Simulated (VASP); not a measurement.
# RbCrS3 (Pm-3m) in VASP: notebook, part 3 of 3

VASP 6.6.1.

**4. Relaxation of cell and atoms, PBEsol**

This run uses another cell than the first one, of 21.87 Å³/atom, 1.131 times its volume.

File INCAR:

```
SYSTEM = RbCrS3
ALGO = Normal ; EDIFF = 1E-7
EDIFFG = -0.01 ; ENCUT = 600
GGA = PS ; IBRION = 2
ISIF = 3 ; ISMEAR = -1
LASPH = .TRUE. ; LCHARG = .FALSE.
LREAL = .FALSE. ; LWAVE = .FALSE.
NELM = 100 ; NSW = 100
PREC = Accurate ; SIGMA = 0.02
```

File KPOINTS:

```
k-points
0
G
  4 4 4
  0 0 0
```

File POSCAR:

```
RbCrS3
1.0
    4.7817000000      0.0000000000      0.0000000000
    0.0000000000      4.7817000000      0.0000000000
    0.0000000000      0.0000000000      4.7817000000
Rb Cr S
1 1 3
Direct
    0.0000000000      0.0000000000      0.0000000000
    0.5000000000      0.5000000000      0.5000000000
    0.5000000000      0.5000000000      0.0000000000
    0.5000000000      0.0000000000      0.5000000000
    0.0000000000      0.5000000000      0.5000000000
```

Potentials or basis: VASP PAW PBE potentials, release 64 (Rb_sv, Cr_pv, S).

Started as:

```
cat potpaw_PBE.64/Rb_sv/POTCAR potpaw_PBE.64/Cr_pv/POTCAR potpaw_PBE.64/S/POTCAR > POTCAR
mpirun -np 1 vasp_std > vasp.out
```

OUTCAR:

```text
SYSTEM = RbCrS3
   EDIFF = 1E-7
   EDIFFG = -0.01
   ENCUT = 600
   GGA = PS
   IBRION = 2
   ISIF = 3
   ISMEAR = -1
   LASPH = .TRUE.
   LREAL = .FALSE.
   NELM = 100
   NSW = 100
   PREC = Accurate

 ion  position               nearest neighbor table
   1  0.000  0.000  0.000-   3 3.38   4 3.38   5 3.38   4 3.38   5 3.38   3 3.38   5 3.38   5 3.38
                             3 3.38   4 3.38   4 3.38   3 3.38   2 4.14   2 4.14   2 4.14   2 4.14
   2  0.500  0.500  0.500-   3 2.39   4 2.39   5 2.39   3 2.39   4 2.39   5 2.39   1 4.14   1 4.14
                             1 4.14   1 4.14   1 4.14   1 4.14   1 4.14   1 4.14
   3  0.500  0.500  0.000-   2 2.39   2 2.39   1 3.38   1 3.38   1 3.38   1 3.38
   4  0.500  0.000  0.500-   2 2.39   2 2.39   1 3.38   1 3.38   1 3.38   1 3.38
   5  0.000  0.500  0.500-   2 2.39   2 2.39   1 3.38   1 3.38   1 3.38   1 3.38

  LATTYP: Found a simple cubic cell.
 ALAT       =     4.7817000000

  Lattice vectors:

 A1 = (   4.7817000000,   0.0000000000,   0.0000000000)
 A2 = (   0.0000000000,   4.7817000000,   0.0000000000)
 A3 = (   0.0000000000,   0.0000000000,   4.7817000000)

Analysis of symmetry for initial positions (statically):
=====================================================================
 Subroutine PRICEL returns:
 Original cell was already a primitive cell.

 Routine SETGRP: Setting up the symmetry group for a
 simple cubic supercell.

 Subroutine GETGRP returns: Found 48 space group operations
 (whereof 48 operations were pure point group operations)
 out of a pool of 48 trial point group operations.

The static configuration has the point symmetry O_h .

Analysis of symmetry for dynamics (positions and initial velocities):
=====================================================================
 Subroutine PRICEL returns:
 Original cell was already a primitive cell.

 Routine SETGRP: Setting up the symmetry group for a
 simple cubic supercell.

 Subroutine GETGRP returns: Found 48 space group operations
 (whereof 48 operations were pure point group operations)
 out of a pool of 48 trial point group operations.

The dynamic configuration has the point symmetry O_h .

[... 93 lines left out ...]
   IBRION =      2    ionic relax: 0-MD 1-quasi-New 2-CG
   NFREE  =      1    steps in history (QN), initial steepest desc. (CG)
   ISIF   =      3    stress and relaxation
   ISYM   =      2    0-nonsym 1-usesym 2-fastsym
   POTIM  = 0.5000    time-step for ionic-motion
   TEBEG  =    0.0;   TEEND  =   0.0 temperature during run
   PSTRESS=    0.0 pullay stress
   NELECT =      39.0000    total number of electrons
   NUPDOWN=      -1.0000    fix difference up-down
   EMIN   =  10.00;   EMAX   =-10.00  energy-range for DOS
   EFERMI =   0.00;   METHOD = LEGACY
   ISMEAR =    -1;   SIGMA  =   0.02  broadening in eV -4-tet -1-fermi 0-gaus
   EFERMI_NEDOS =   21; number of points for ismear=-14 and -15
   IALGO  =     38    algorithm
   IMIX   =      4    mixing-type and parameters
     AMIX     =   0.40;   BMIX     =  1.00
     AMIX_MAG =   1.60;   BMIX_MAG =  1.00
  volume/ion in A,a.u.               =      21.87       147.56
  Fermi-wavevector in a.u.,A,eV,Ry     =   1.161041  2.194048 18.340859  1.348015
  Thomas-Fermi vector in A             =   2.297617
   LORBIT       =      0    0 simple, 1 ext, 2 COOP (PROOUT), +10 PAW based schemes
   GGA     = PS    functional components
   LHFCALC =     F    Hartree Fock is set to
   AEXX    =    0.0000 exact exchange contribution
   IVDW    =     0    specifies the selected vdW correction
   LEPSILON=     F    determine dielectric tensor
   LRPA    =     F    only Hartree local field effects (RPA)
 conjugate gradient relaxation of ions
 non-spin polarized calculation
  energy-cutoff  :      600.00
  volume of cell :      109.33
 maximum number of plane-waves:      3743
 NGX is ok and might be reduce to    40
   NGX = 19   NGY = 19   NGZ = 19

--------------------------------------- Ionic step        1  -------------------------------------------

 number of electron      38.9999982 magnetization

 Free energy of the ion-electron system (eV)
  ---------------------------------------------------
  ext. energy  EPLUGINS =         0.00000000
  ---------------------------------------------------
  free energy    TOTEN  =       -26.09292965 eV

  energy without entropy =      -26.08133186  energy(sigma->0) =      -26.08713075

 E-fermi :   3.3904     XC(G=0):  -9.7967

 val. band max:        3.3530709490   @ k =   0.2500   0.2500   0.0000
 cond. band min:       3.4202169906   @ k =   0.2500   0.2500   0.0000
 fundamental gap:      0.0671460416
 Fermi energy:         3.3904018875

 k-point     1 :       0.0000    0.0000    0.0000
  band No.  band energies     occupation
      1     -40.3168      2.00000
      2     -40.3168      2.00000
      3     -40.3168      2.00000
      4     -22.0658      2.00000
      5      -9.8306      2.00000
      6      -8.1649      2.00000
[... 326 lines left out ...]
--------------------------------------- Ionic step        3  -------------------------------------------

 number of electron      39.0000003 magnetization

 Free energy of the ion-electron system (eV)
  ---------------------------------------------------
  ext. energy  EPLUGINS =         0.00000000
  ---------------------------------------------------
  free energy    TOTEN  =       -26.42119544 eV

  energy without entropy =      -26.41245339  energy(sigma->0) =      -26.41682441

 E-fermi :   4.6193     XC(G=0): -10.3787

 val. band max:        4.5654096466   @ k =   0.2500   0.2500   0.0000
 cond. band min:       4.6480910017   @ k =   0.2500   0.2500   0.0000
 fundamental gap:      0.0826813551
 Fermi energy:         4.6193415616

 k-point     1 :       0.0000    0.0000    0.0000
  band No.  band energies     occupation
      1     -39.1102      2.00000
      2     -39.1102      2.00000
      3     -39.1102      2.00000
      4     -20.9169      2.00000
      5      -9.2848      2.00000
      6      -7.2545      2.00000
[... 281 lines left out ...]
  FREE ENERGIE OF THE ION-ELECTRON SYSTEM (eV)
  ---------------------------------------------------
  free  energy   TOTEN  =       -26.4211954381 eV

  energy  without entropy=      -26.4124533853  energy(sigma->0) =      -26.41682441

 reached required accuracy - stopping structural energy minimisation
```

OSZICAR:

```text
N       E                     dE             d eps       ncg     rms          rms(c)
DAV:   1     0.357595857807E+03    0.35760E+03   -0.20778E+04   460   0.176E+03
DAV:   2    -0.111846375288E+00   -0.35771E+03   -0.35439E+03   558   0.396E+02
DAV:   3    -0.332308086908E+02   -0.33119E+02   -0.31159E+02   596   0.107E+02
[... 51 lines left out ...]
DAV:   8    -0.264212037009E+02    0.40599E-04   -0.12654E-04   574   0.802E-02    0.346E-02
DAV:   9    -0.264211956190E+02    0.80818E-05   -0.31022E-05   596   0.324E-02    0.807E-03
DAV:  10    -0.264211952882E+02    0.33082E-06   -0.45867E-06   588   0.144E-02    0.330E-03
DAV:  11    -0.264211954492E+02   -0.16106E-06   -0.28061E-07   373   0.435E-03    0.149E-03
DAV:  12    -0.264211954381E+02    0.11180E-07   -0.45307E-08   230   0.154E-03
   3 F= -.26421195E+02 E0= -.26416824E+02  d E =-.328266E+00
```

It took 2 min on 1 thread of AMD EPYC 7R43 (Zen 3), shared host; peak memory 0.23 GiB.

What came out:

```
Free energy                            : -26.4212 eV
Relaxed volume                         : 19.34 Å³/atom
Relaxed cell                           : a = 4.590 Å, b = 4.590 Å, c = 4.590 Å, α = 90.00°, β = 90.00°, γ = 90.00°
Space group after relaxing (to 0.05 Å) : Pm-3m (No. 221)
Energy gained by relaxing              : 65.7 meV/atom
Ionic steps                            : 3
Pressure after relaxing                : 0.0 GPa
```

Step by step:
```csv
step,energy change (eV),largest force (eV/Å),pressure (GPa),volume (Å³)
1,0.0000,0.0000,-7.46,109.33
2,-0.3084,0.0000,2.41,94.01
3,-0.3283,0.0000,0.02,96.69
```

Final structure:
```
CELL_PARAMETERS angstrom
4.58973 0.00000 0.00000
0.00000 4.58973 0.00000
0.00000 0.00000 4.58973
ATOMIC_POSITIONS crystal
Rb 0.00000 0.00000 0.00000
Cr 0.50000 0.50000 0.50000
S 0.50000 0.50000 0.00000
S 0.50000 0.00000 0.50000
S 0.00000 0.50000 0.50000
```

Caveat: the bands computed are all filled at some k points, so no gap is given; the PAW data sets were made with another functional, which shifts forces and pressure a little; the run has no spin polarisation. Spin polarisation is off, so any magnetic state and its effect on volume and gap are missing.

**5. The runs side by side**

| task | cell | k mesh | cutoff (eV) | smearing | gap on the mesh (eV) | pressure (GPa) |
| --- | --- | --- | --- | --- | --- | --- |
| single point | a = 4.590 Å, 5 atoms | 4 × 4 × 4 | 520 | fermi-dirac 0.02 eV | none | 0.1 |
| single point | a = 4.590 Å, 5 atoms | 6 × 6 × 6 | 520 | gaussian 0.08 eV | none | -0.2 |
| relaxation of cell and atoms | relaxed from a = 4.782 Å, 5 atoms | 4 × 4 × 4 | 600 | fermi-dirac 0.02 eV | - | 0.0 |

Alike in all rows: level PBEsol; potentials or basis VASP PAW PBE potentials, release 64 (Rb_sv, Cr_pv, S); no spin polarisation.

Caveats: the PAW data sets were made with another functional, which shifts forces and pressure a little; the run has no spin polarisation; the bands computed are all filled at some k points, so no gap is given (some runs).

Total energies depend on the potentials used, so only differences within one code and one set of settings carry meaning.

A closer look at the VASP input:

The output of one of the VASP runs behind these results (RbCrS3, PBEsol, 4×4×4 mesh) holds a warning:

```
Your highest band is occupied at some k-points! Unless you are
performing a calculation for an insulator or semiconductor, without
unoccupied bands, you have included TOO FEW BANDS!! Please increase
the parameter NBANDS in file INCAR to ensure that the highest band
is unoccupied at all k-points. It is always recommended to include
a few unoccupied bands to accelerate the convergence of
molecular-dynamics runs (even for insulators or semiconductors),
since the presence of unoccupied bands improves wavefunction
prediction and helps to suppress 'band-crossings'.
```

With 23 bands the highest one wasn't always empty. A run without an empty band can't tell whether further states should be occupied, and if they should, its results are off.

The run was repeated with this line in the INCAR, and nothing else changed:

```
NBANDS = 33
```

The warning no longer appears.

|  | first run | second run |
| --- | --- | --- |
| energy per atom, σ → 0 (eV) | -5.2834 | -5.2841 |
| relaxed volume per atom (Å³) | 19.34 | 19.35 |
| relaxed length of the first cell vector (Å) | 4.590 | 4.591 |

Here the values hardly move, which could only be known by checking.

Both runs used VASP 6.6.1, the later one in a build with local bug fixes. The second took 133 s on one core of an Intel Xeon Platinum 8375C, on a shared host.
